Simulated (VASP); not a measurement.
# MgO (P6_3mc) in VASP: settings compared, part 2 of 2

VASP 6.6.1. Earlier steps stand in the parts before.

**4. Relaxation of cell and atoms, PBEsol**

This run uses another cell than the first one, of 11.80 Å³/atom, 0.995 times its volume.

INCAR reads:

```
SYSTEM = MgO
ALGO = Normal ; EDIFF = 1E-6
EDIFFG = -0.005 ; ENCUT = 600
GGA = PS ; IBRION = 2
ISIF = 3 ; ISMEAR = 0
LASPH = .TRUE. ; LCHARG = .FALSE.
LREAL = .FALSE. ; LWAVE = .FALSE.
NELM = 60 ; NSW = 100
PREC = Accurate ; SIGMA = 0.02
```

KPOINTS reads:

```
k-points
0
G
  9 9 6
  0 0 0
```

POSCAR reads:

```
MgO
1.0
    3.2405760000      0.0000000000      0.0000000000
   -1.6202880000      2.8064211400      0.0000000000
    0.0000000000      0.0000000000      5.1917194900
Mg O
2 2
Direct
    0.3333333300      0.6666666700      0.5000000000
    0.6666666700      0.3333333300      0.0000000000
    0.6666666700      0.3333333300      0.3790100000
    0.3333333300      0.6666666700      0.8790100000
```

Potentials or basis: VASP PAW PBE potentials, release 64 (Mg, O).

Command:

```bash
$ cat potpaw_PBE.64/Mg/POTCAR potpaw_PBE.64/O/POTCAR > POTCAR
$ mpirun -np 1 vasp_std > vasp.out
```

OUTCAR:

```text
SYSTEM = MgO
   EDIFF = 1E-6
   EDIFFG = -0.005
   ENCUT = 600
   GGA = PS
   IBRION = 2
   ISIF = 3
   ISMEAR = 0
   LASPH = .TRUE.
   LREAL = .FALSE.
   NELM = 60
   NSW = 100
   PREC = Accurate

 ion  position               nearest neighbor table
   1  0.333  0.667  0.500-   4 1.97   3 1.97   3 1.97   3 1.97   2 3.20   2 3.20   2 3.20   2 3.20
                             2 3.20   2 3.20
   2  0.667  0.333  0.000-   3 1.97   4 1.97   4 1.97   4 1.97   1 3.20   1 3.20   1 3.20   1 3.20
                             1 3.20   1 3.20
   3  0.667  0.333  0.379-   2 1.97   1 1.97   1 1.97   1 1.97
   4  0.333  0.667  0.879-   1 1.97   2 1.97   2 1.97   2 1.97

  LATTYP: Found a hexagonal cell.
 ALAT       =     3.2405760000
 C/A-ratio  =     1.6020977413

  Lattice vectors:

 A1 = (   3.2405760000,   0.0000000000,   0.0000000000)
 A2 = (  -1.6202880000,   2.8064211400,   0.0000000000)
 A3 = (   0.0000000000,   0.0000000000,   5.1917194900)

Analysis of symmetry for initial positions (statically):
=====================================================================
 Subroutine PRICEL returns:
 Original cell was already a primitive cell.

 Routine SETGRP: Setting up the symmetry group for a
 hexagonal supercell.

 Subroutine GETGRP returns: Found 12 space group operations
 (whereof  6 operations were pure point group operations)
[... 289 lines left out ...]

------------------------ aborting loop because EDIFF is reached ----------------------------------------
[... 71 lines left out ...]
--------------------------------------- Ionic step       14  -------------------------------------------

 number of electron      15.9999995 magnetization

 Free energy of the ion-electron system (eV)
  ---------------------------------------------------
  ext. energy  EPLUGINS =         0.00000000
  ---------------------------------------------------
  free energy    TOTEN  =       -24.55586130 eV

  energy without entropy =      -24.55586130  energy(sigma->0) =      -24.55586130

 E-fermi :   1.1594     XC(G=0):  -9.9752

 val. band max:        0.9945666345   @ k =   0.0000   0.0000   0.0000
 cond. band min:       4.3676789152   @ k =   0.0000   0.0000   0.0000
 fundamental gap:      3.3731122806
 Fermi energy:         1.1594301852

 k-point     1 :       0.0000    0.0000    0.0000
  band No.  band energies     occupation
      1     -15.1700      2.00000
      2     -14.3529      2.00000
      3      -2.3200      2.00000
      4       0.2519      2.00000
      5       0.2519      2.00000
      6       0.5834      2.00000
      7       0.5834      2.00000
      8       0.9946      2.00000
      9       4.3677      0.00000
     10       9.4099      0.00000
     11      11.1889      0.00000
     12      15.0309      0.00000
[... 331 lines left out ...]
 k-point    24 :       0.3333    0.3333    0.1667
  band No.  band energies     occupation
      1     -14.3341      2.00000
      2     -14.3341      2.00000
      3      -1.7123      2.00000
      4      -1.2104      2.00000
      5      -1.2104      2.00000
      6      -0.4321      2.00000
      7       0.0800      2.00000
      8       0.0800      2.00000
      9       9.1941      0.00000
     10       9.2314      0.00000
     11      10.9870      0.00000
     12      10.9870      0.00000

 [... further k-points ...]
[... 5 lines left out ...]
  --------------------------------------------------------------------------------------
  -------------------------------------------------------------------------------------
  Total        0.0032989      0.0032989      0.0070932      0.0000000      0.0000000     -0.0000000
  in kB        0.1118614      0.1118614      0.2405244      0.0000000      0.0000000     -0.0000000
  external PRESSURE =       0.1547491 kB  Pullay stress =       0.0000000 kB
[... 19 lines left out ...]
  FREE ENERGIE OF THE ION-ELECTRON SYSTEM (eV)
  ---------------------------------------------------
  free  energy   TOTEN  =       -24.5558613045 eV

  energy  without entropy=      -24.5558613045  energy(sigma->0) =      -24.55586130

 reached required accuracy - stopping structural energy minimisation
```

Wall time 1.9 min (1 thread of Intel Xeon Platinum 8559C (Emerald Rapids), shared host); peak memory 0.2 GiB.

What came out:

```yaml
Free_energy: -24.5559 eV
Relaxed_volume: 11.81 Å³/atom
Relaxed_cell: a = 3.300 Å, b = 3.300 Å, c = 5.009 Å, α = 90.00°, β = 90.00°, γ = 120.00°
Space_group_after_relaxing_to_0.05_Å: P6_3mc (No. 186)
Energy_gained_by_relaxing: 4.9 meV/atom
Ionic_steps: 14
Pressure_after_relaxing: 0.0 GPa
Band_gap_on_the_k_mesh: 3.37 eV, direct
```

The path:
```
step  energy change (eV)  largest force (eV/Å)  pressure (GPa)  volume (Å³)
   1              0.0000                0.1673            0.85        47.22
   2             -0.0065                0.0809           -0.30        47.64
   3             -0.0079                0.0361           -0.94        47.89
   4             -0.0133                0.0428           -0.47        47.67
   5             -0.0180                0.0741            0.43        47.21
   6             -0.0180                0.0788            0.54        47.16
   7             -0.0195                0.0143           -0.17        47.33
   8             -0.0195                0.0062           -0.05        47.31
   9             -0.0195                0.0080           -0.07        47.31
  10             -0.0196                0.0013           -0.07        47.30
  11             -0.0196                0.0022           -0.08        47.29
  12             -0.0196                0.0031           -0.08        47.29
  13             -0.0196                0.0002            0.08        47.22
  14             -0.0196                0.0013            0.02        47.25
```

Final structure:
```xyz
4
Lattice="3.3005 0.0000 0.0000 -1.6502 2.8583 0.0000 0.0000 0.0000 5.0085" Properties=species:S:1:pos:R:3 pbc="T T T"
Mg    0.0000    1.9055    2.4577
Mg    1.6502    0.9528    4.9620
O     1.6502    0.9528    1.9449
O     0.0000    1.9055    4.4491
```

Caveat: the PAW data sets were made with another functional, which shifts forces and pressure a little.

**5. Single point, LDA**

INCAR reads:

```
SYSTEM = MgO
PREC = Accurate
ENCUT = 600
EDIFF = 1E-6
ISMEAR = 0
SIGMA = 0.02
LREAL = .False.
LASPH = .True.
NELM = 120
ALGO = Normal
ISIF = 2
LWAVE = .False.
LCHARG = .False.
NBANDS = 24
GGA_COMPAT = .False.
```

KPOINTS reads:

```
regular mesh
0
Gamma
  9 9 6
  0 0 0
```

POSCAR reads:

```
MgO
1.0
    3.3008543351      0.0000000000      0.0000000000
   -1.6504271676      2.8586237084      0.0000000000
    0.0000000000      0.0000000000      5.0282053079
Mg O
2 2
Direct
    0.3333333333      0.6666666667      0.4912900085
    0.6666666667      0.3333333333     -0.0087099915
    0.6666666667      0.3333333333      0.3877199915
    0.3333333333      0.6666666667      0.8877199915
```

Potentials or basis: VASP PAW LDA potentials, release 64 (Mg_sv, O).

Command:

```bash
$ cat potpaw_LDA.64/Mg_sv/POTCAR potpaw_LDA.64/O/POTCAR > POTCAR
$ mpirun -np 1 vasp_std > vasp.out
```

OUTCAR:

```text
SYSTEM = MgO
   PREC = Accurate
   ENCUT = 600
   EDIFF = 1E-6
   ISMEAR = 0
   LREAL = .False.
   LASPH = .True.
   NELM = 120
   ISIF = 2

 ion  position               nearest neighbor table
   1  0.333  0.667  0.491-   3 1.98   3 1.98   3 1.98   4 1.99
   2  0.667  0.333  0.991-   4 1.98   4 1.98   4 1.98   3 1.99
   3  0.667  0.333  0.388-   1 1.98   1 1.98   1 1.98   2 1.99
   4  0.333  0.667  0.888-   2 1.98   2 1.98   2 1.98   1 1.99

  LATTYP: Found a hexagonal cell.
 ALAT       =     3.3008543351
 C/A-ratio  =     1.5233042108

  Lattice vectors:

[... 839 lines left out ...]

 [... further k-points ...]
[... 5 lines left out ...]
  --------------------------------------------------------------------------------------
  -------------------------------------------------------------------------------------
  Total       -1.3055151     -1.3055151     -1.2415112      0.0000000      0.0000000      0.0000000
  in kB      -44.0855377    -44.0855377    -41.9242087      0.0000000      0.0000000      0.0000000
  external PRESSURE =     -43.3650947 kB  Pullay stress =       0.0000000 kB

 VOLUME and BASIS-vectors are now :
 -----------------------------------------------------------------------------
  energy-cutoff  :      600.00
  volume of cell :       47.45
      direct lattice vectors                 reciprocal lattice vectors
     3.300854335  0.000000000  0.000000000     0.302951872  0.174909345  0.000000000
    -1.650427168  2.858623708  0.000000000     0.000000000  0.349818690  0.000000000
     0.000000000  0.000000000  5.028205308     0.000000000  0.000000000  0.198878116

 POSITION                                       TOTAL-FORCE (eV/Angst)
 -----------------------------------------------------------------------------------
     -0.00000      1.90575      2.47031         0.000000     -0.000000      0.019678
      1.65043      0.95287      4.98441        -0.000000     -0.000000      0.019678
      1.65043      0.95287      1.94954        -0.000000      0.000000     -0.019678
     -0.00000      1.90575      4.46364         0.000000     -0.000000     -0.019678
 -----------------------------------------------------------------------------------
    total drift:                                0.000000      0.000000      0.003815

  FREE ENERGIE OF THE ION-ELECTRON SYSTEM (eV)
  ---------------------------------------------------
  free  energy   TOTEN  =       -25.9082430217 eV

  energy  without entropy=      -25.9082430217  energy(sigma->0) =      -25.90824302
```

stdout:

```text
POSCAR found type information on POSCAR MgO
 POSCAR found :  2 types and       4 ions
 scaLAPACK will be used
 LDA part: xc-table for (Slater(with rela. corr.)+CA(PZ))
 , standard interpolation
 POSCAR, INCAR and KPOINTS ok, starting setup
 FFT: planning ... GRIDC
 FFT: planning ... GRID_SOFT
 FFT: planning ... GRID
 WAVECAR not read
 entering main loop
```

Run time: 34 s. Hardware: 1 thread of Intel Xeon Platinum 8488C (Sapphire Rapids), shared host; peak memory 0.18 GiB.

What came out:

```
Free energy            : -25.9082 eV
Pressure               : -4.3 GPa
Largest force          : 0.020 eV/Å
Band gap on the k mesh : 3.39 eV, direct
```

Forces in eV/Å, atoms in the order of the input:
```
Mg   0.000  0.000  0.020
Mg   0.000  0.000  0.020
O    0.000  0.000 -0.020
O    0.000  0.000 -0.020
```

Stress tensor (GPa, compression positive):
```
-4.41  0.00  0.00
 0.00 -4.41  0.00
 0.00  0.00 -4.19
```

Caveat: the cutoff is under 1.25 times the usual one of these potentials, so pressure, stress and relaxed cells hold a basis-set (Pulay) error.

**6. Summary**

```csv
task,level,potentials or basis,cell,cutoff (eV),second run,gap on the mesh (eV),pressure (GPa),largest force (eV/Å)
single point,PBEsol,"VASP PAW PBE potentials, release 64 (Mg, O)","a = 3.301, b = 3.301, c = 5.028 Å, angles 90.0, 90.0, 120.0°, 4 atoms",520,-,3.36,-0.3,-
single point,LDA,"VASP PAW LDA potentials, release 64 (Mg, O)","a = 3.301, b = 3.301, c = 5.028 Å, angles 90.0, 90.0, 120.0°, 4 atoms",520,-,3.38,-5.7,0.04
relaxation of cell and atoms,PBEsol,"VASP PAW PBE potentials, release 64 (Mg, O)","relaxed from a = 3.241, b = 3.241, c = 5.192 Å, angles 90.0, 90.0, 120.0°, 4 atoms",600,-,3.37,0.0,-
single point,LDA,"VASP PAW LDA potentials, release 64 (Mg_sv, O)","a = 3.301, b = 3.301, c = 5.028 Å, angles 90.0, 90.0, 120.0°, 4 atoms",600,valence_matched,3.39,-4.3,0.02
```

Alike in all rows: no spin polarisation; k mesh 9 × 9 × 6; smearing gaussian 0.02 eV.

Caveats: the PAW data sets were made with another functional, which shifts forces and pressure a little (some runs); the cutoff is under 1.25 times the usual one of these potentials, so pressure, stress and relaxed cells hold a basis-set (Pulay) error (some runs).

Total energies depend on the potentials used, so only differences within one code and one set of settings carry meaning.

Refining the calculation:

There is a fault in the input of one of the VASP runs behind these results (MgO, LDA, 9×9×6 mesh, Mg_sv). ENCUT = 600 eV leaves little margin over the default cutoff (ENMAX) of the Mg_sv potential. An incomplete basis shows most in the stress, where it acts as a false pressure (Pulay stress), and so also in a relaxed cell. The usual choice for stresses is about 1.3 times the largest ENMAX.

The run was repeated with this line in the INCAR, and nothing else changed:

```
ENCUT = 650
```

|  | first run | second run |
| --- | --- | --- |
| pressure (GPa) | -4.34 | -4.65 |
| gap on the k mesh (eV) | 3.39 | 3.39 |
| largest force on an atom (eV/Å) | 0.020 | 0.018 |

With the change the pressure falls by 0.31 GPa. As far as this setting goes, the second run's values are the better ones. The other settings and the input cell are as before, and weren't tested.

Both runs used VASP 6.6.1, the later one in a build with local bug fixes that don't change this comparison. The second took 33 s on one core of an Intel Xeon 6975P-C, on a shared host.
